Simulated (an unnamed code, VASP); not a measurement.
# HfSi2P4 (HfSi2P4 bilayer, AB) in two plane-wave programs, part 3 of 3

Aim: how closely do two programs agree when they are given the same cell, functional and k mesh? Of the first pair: The structure shown is the start of the unnamed-code relaxation below; VASP solves that cell, so the two are compared at the walk's first step.

VASP 6.6.1 and the unnamed code.

So far: Set-up; the unnamed code: relaxation, PBE with D3(BJ); VASP: single point, PBE with D3(BJ), start cell, pair 1; Differences.

### 6. VASP: single point, PBE with D3(BJ), relaxed cell, pair 2

Level of this step: PBE with D3(BJ); plane waves and PAW (P, Si, Hf_pv) (VASP).

The same cell, functional, mesh and smearing now go to VASP, with its own data sets.

File INCAR:

```
SYSTEM = HfSi2P4
PREC = Accurate
ENCUT = 400
EDIFF = 1E-06
NELM = 120
ISMEAR = -1
SIGMA = 0.05
LREAL = .FALSE.
ALGO = Normal
GGA = PE
IVDW = 12
NBANDS = 52
LASPH = .TRUE.
LORBIT = 11
LWAVE = .FALSE.
LCHARG = .FALSE.
ISIF = 2
LDIPOL = .TRUE.
IDIPOL = 3
DIPOL = 0.5 0.5 0.5
LVHAR = .TRUE.
GGA_COMPAT = .FALSE.
NELMDL = -8
KPAR = 4
```

File POSCAR:

```
HfSi2P4
1.0
    3.5866492955      0.0000000000      0.0000000000
   -1.7933246478      3.1061294044      0.0000000000
    0.0000000000      0.0000000000     72.9750581169
P Si Hf
8 4 2
Direct
    0.0000000000      0.0000000000      0.3507027510
    0.3333333333      0.6666666667      0.3946713832
    0.3333333333      0.6666666667      0.4364961092
    0.0000000000      0.0000000000      0.4803820587
    0.3333333333      0.6666666667      0.5195909416
    0.6666666667      0.3333333333      0.5634987714
    0.6666666667      0.3333333333      0.6053474907
    0.3333333333      0.6666666667      0.6493136872
    0.3333333333      0.6666666667      0.3641217570
    0.3333333333      0.6666666667      0.4669849861
    0.6666666667      0.3333333333      0.5329546781
    0.6666666667      0.3333333333      0.6358938006
    0.0000000000      0.0000000000      0.4156195420
    0.3333333333      0.6666666667      0.5844220432
```

File KPOINTS:

```
Automatic mesh
0
Gamma
12 12 1
0 0 0
```

PAW data sets: P, Si and Hf_pv (PBE family, release 64).

Started as:

```console
> mpirun -np 4 vasp_std
```

Numbers of over 12 decimals in the logs are rounded to 6 here.

Output:

```text
[banner, memory and clock lines left out]
running    4 mpi-ranks, on    1 nodes
[...]
LDA part: xc-table for (Slater+PW92), standard interpolation
 [... a notice as in an earlier step ...]

 POSCAR, INCAR and KPOINTS ok, starting setup
[...]
entering main loop
       N       E                     dE             d eps       ncg     rms          rms(c)
DAV:   1     0.412113335324E+03    0.41211E+03   -0.26192E+04  2296   0.894E+02
DAV:   2    -0.458988996093E+02   -0.45801E+03   -0.44528E+03  2664   0.209E+02
DAV:   3    -0.915048609246E+02   -0.45606E+02   -0.44951E+02  2404   0.626E+01
DAV:   4    -0.931865144500E+02   -0.16817E+01   -0.16734E+01  2904   0.131E+01
[...]
DAV:  43    -0.895702968160E+02   -0.90320E-04   -0.14944E-05  2376   0.120E-02    0.507E-01
DAV:  44    -0.895702937739E+02    0.30420E-05   -0.16840E-06  1960   0.423E-03    0.507E-01
DAV:  45    -0.895702937139E+02    0.60013E-07   -0.12804E-07  1216   0.130E-03
   1 F= -.94371529E+02 E0= -.94363246E+02  d E =-.165660E-01
```

Parts of OUTCAR (step 6):

```text
 Edisp (eV)   -4.80124

  Total      -0.09166    -0.09166    -1.19458     0.00000     0.00000     0.00000
  in kB      -0.18065    -0.18065    -2.35420     0.00000     0.00000     0.00000
  external pressure =       -0.91 kB  Pullay stress =        0.00 kB

 POSITION                                       TOTAL-FORCE (eV/Angst)
 -----------------------------------------------------------------------------------
      0.00000      0.00000     25.59255         0.000000      0.000000      0.049285
     -0.00000      2.07075     28.80117         0.000000      0.000000      0.029143
     -0.00000      2.07075     31.85333         0.000000     -0.000000      0.098743
      0.00000      0.00000     35.05591        -0.000000     -0.000000     -0.005502
     -0.00000      2.07075     37.91718         0.000000     -0.000000      0.025340
      1.79332      1.03538     41.12136         0.000000     -0.000000      0.077523
      1.79332      1.03538     44.17527         0.000000     -0.000000      0.058050
     -0.00000      2.07075     47.38370        -0.000000      0.000000      0.020276
     -0.00000      2.07075     26.57181        -0.000000     -0.000000     -0.086438
     -0.00000      2.07075     34.07826         0.000000      0.000000     -0.038091
      1.79332      1.03538     38.89240        -0.000000     -0.000000     -0.010782
      1.79332      1.03538     46.40439        -0.000000     -0.000000     -0.115986
      0.00000      0.00000     30.32986        -0.000000     -0.000000     -0.049604
     -0.00000      2.07075     42.64823        -0.000000      0.000000     -0.051956
 -----------------------------------------------------------------------------------
    total drift:                               -0.000000     -0.000000      0.019874

  FREE ENERGIE OF THE ION-ELECTRON SYSTEM (eV)
  ---------------------------------------------------
  free  energy   TOTEN  =       -94.3715294238 eV

  energy  without entropy=      -94.3549634639  energy(sigma->0) =      -94.36324644

[... 1 part as in an earlier step ...]

[... 2 further parts left out ...]
[key lines of the parts left out:]
E-fermi :  -1.7341
```

### 7. Differences

What differs besides the data sets and the points named for the pairs above, as far as they apply: the data sets hold 108 valence electrons in the unnamed code (on its default PAW (the set named soft_2) files) and 76 in VASP. Total energies have different zeros and are not compared.

Forces on 7 of the 14 atoms, those with the largest forces and the largest differences (eV/Å; atoms numbered as in POSCAR):

| atom | unnamed code x, y, z | VASP x, y, z |
| --- | --- | --- |
| P3 | 0.000, 0.000, 0.000 | 0.000, 0.000, 0.099 |
| P6 | 0.000, 0.000, 0.000 | 0.000, 0.000, 0.078 |
| P7 | 0.000, 0.000, 0.000 | 0.000, 0.000, 0.058 |
| Si9 | 0.000, 0.000, 0.001 | 0.000, 0.000, -0.086 |
| Si12 | 0.000, 0.000, 0.000 | 0.000, 0.000, -0.116 |
| Hf13 | 0.000, 0.000, -0.001 | 0.000, 0.000, -0.050 |
| Hf14 | 0.000, 0.000, 0.000 | 0.000, 0.000, -0.052 |

The forces differ by 35 meV/Å r.m.s., where the r.m.s. force is 0.000 eV/Å in the unnamed code and 0.035 eV/Å in VASP: the atoms lie near their places of rest in the unnamed code, so a percentage would say little (all taken over all components). VASP's last cycles still show a density residual of 5e-02, so its state may not be settled. With vacuum in the cell, a pressure given here is an average over mostly empty space and none of the material.

### 8. What came out

| Quantity | Value |
| --- | --- |
| r.m.s. force difference (single point, PBE with D3(BJ), start cell, pair 1) | 0.47 % of the r.m.s. force |
| r.m.s. force difference (single point, PBE with D3(BJ), relaxed cell, pair 2) | 35 meV/Å |

What this shows: The r.m.s. force difference is 35 meV/Å (single point, PBE with D3(BJ), relaxed cell, pair 2), beyond the 12 meV/Å picked in this series as the mark of a large difference. The data sets hold unlike numbers of valence electrons (108 in the unnamed code and 76 in VASP), so part of the differences comes from the potentials. What causes the difference of the single point, PBE with D3(BJ), relaxed cell, pair 2 pair stays open here. VASP runs on this material, other cells of it included, that failed, so that no pair exists: single point, PBE (not converged) and single point, PBE (timeout). Such differences can come from data sets, numerical settings and the points named under the comparisons, not from the functional's error against experiment.

### Rerun: the electronic cycle stopped too early

The electronic cycle of VASP's single point in step 6 ended like this:

```text
DAV:  43    -0.895702968160E+02   -0.90320E-04   -0.14944E-05  2376   0.120E-02    0.507E-01
DAV:  44    -0.895702937739E+02    0.30420E-05   -0.16840E-06  1960   0.423E-03    0.507E-01
DAV:  45    -0.895702937139E+02    0.60013E-07   -0.12804E-07  1216   0.130E-03
```

It met EDIFF = 1e-06 eV while the density's residual, rms(c) in the last column, was still 0.051. EDIFF only tests the change in energy from one step to the next, and that can pause while the density is still moving.

The rerun has a tighter EDIFF. Changes to INCAR:

```diff
-EDIFF = 1E-06
+EDIFF = 1E-09
-NELM = 120
+NELM = 300
```

Started by `mpirun -np 4 vasp_std`, it ends with:

```text
DAV: 183    -0.895634589778E+02   -0.10577E-08    0.71263E-10  1136   0.401E-06    0.383E-06
DAV: 184    -0.895634589804E+02   -0.26375E-08    0.71937E-10  1176   0.360E-06    0.406E-06
DAV: 185    -0.895634589810E+02   -0.63937E-09    0.70247E-10  1060   0.226E-06
   1 F= -.94364695E+02 E0= -.94356439E+02  d E =-.165109E-01
```

The runs side by side:

| run | EDIFF (eV) | last rms(c) | energy (eV) | largest force (eV/Å) |
| --- | --- | --- | --- | --- |
| first run | 1e-06 | 5.1e-02 | -94.3632 | 0.116 |
| the same again | 1e-06 | 5.1e-02 | -94.3632 | 0.116 |
| test | 1e-08 | 3.4e-03 | -94.3564 | 0.022 |
| rerun | 1e-09 | 4.1e-07 | -94.3564 | 0.022 |

The last step of the series changes these results by at most 0.0001 eV and 0.001 eV/Å, which is about how well the rerun is converged in this setting. The first run was on 4 MPI ranks of AMD EPYC 9R45 (Zen 5), shared host. The new runs used another build of VASP 6.6.1, on 4 MPI ranks of AMD EPYC (Zen 4) in a virtual machine, shared host.

The largest force goes from 0.116 to 0.022 eV/Å (-80.9 %). Single force components change by up to 0.115 eV/Å. The new values replace the first ones. The other numbers above are still those of the first settings.

The r.m.s. difference from the unnamed code's forces goes from 35 to 6.8 meV/Å.

[Lines on the potential files, build, host, timing and source positions are cut from VASP's logs without a mark.]

[Logs are printed without paths, hosts, clocks, repeated set-up lines and the standing remarks that a program may print on its own settings, such as how far it seeks lower states.]

[Hosts, paths, dates, database ids (printed as entryN), source tags and the programs' standing remarks are cut or masked in the printed files.]
